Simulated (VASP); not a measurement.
The system is MgO.

```
Mg O
1.0
     3.30779    0.00000    0.00000
    -1.65389    2.86463    0.00000
     0.00000    0.00000    4.98288
Mg O
2 2
Direct
  0.33333 0.66667 0.00216
  0.66667 0.33333 0.50216
  0.33333 0.66667 0.40244
  0.66667 0.33333 0.90244
```

Base run:

- Program: VASP 6.6.1
- Functional: LDA
- Potentials or basis: VASP PAW LDA potentials, release 64 (Mg, O)
- Cutoff: 520 eV
- k mesh: 7 × 7 × 4
- Occupations: gaussian, width 0.01 eV
- Spin: no spin polarisation

Its results: band gap on the k mesh 3.36 eV, direct; pressure -5.4 GPa; largest force 0.048 eV/Å.

Question: The run is repeated on the same cell with these changes: potentials or basis from VASP PAW LDA potentials, release 64 (Mg, O) to VASP PAW LDA potentials, release 64 (Mg_sv, O); cutoff from 520 eV to 600 eV; further incar settings from ALGO = Normal; EDIFF = 1e-06; NBANDS = 16 to ALGO = Normal; EDIFF = 1e-06; NBANDS = 24; valence electrons from 16 to 32. What comes out?

Answer: Band gap on the k mesh 3.37 eV, direct; pressure -4.0 GPa; largest force 0.032 eV/Å.

Caveats: the cutoff is under 1.25 times the usual one of these potentials, so pressure, stress and relaxed cells hold a basis-set (Pulay) error (some runs).


Follow-up:

There is a fault in the input of one of the VASP runs behind these results (MgO, LDA, 7×7×4 mesh, Mg_sv). ENCUT = 600 eV leaves little margin over the default cutoff (ENMAX) of the Mg_sv potential. An incomplete basis shows most in the stress, where it acts as a false pressure (Pulay stress), and so also in a relaxed cell. The usual choice for stresses is about 1.3 times the largest ENMAX.

The run was repeated with this line in the INCAR, all else as before:

```
ENCUT = 650
```

|  | first run | second run |
| --- | --- | --- |
| pressure (GPa) | -4.02 | -4.34 |
| gap on the k mesh (eV) | 3.37 | 3.37 |
| largest force on an atom (eV/Å) | 0.032 | 0.030 |

With the change the pressure falls by 0.32 GPa. As far as this setting goes, the second run's values are the better ones. The other settings and the input cell are as before, and weren't tested.

Both runs used VASP 6.6.1, the later one in a build with local bug fixes that don't change this comparison. The second took 21 s on one core of an Intel Xeon Platinum 8375C, on a shared host.

Command line of the runs:

```sh
mpirun -np 1 vasp_std > vasp.out
```
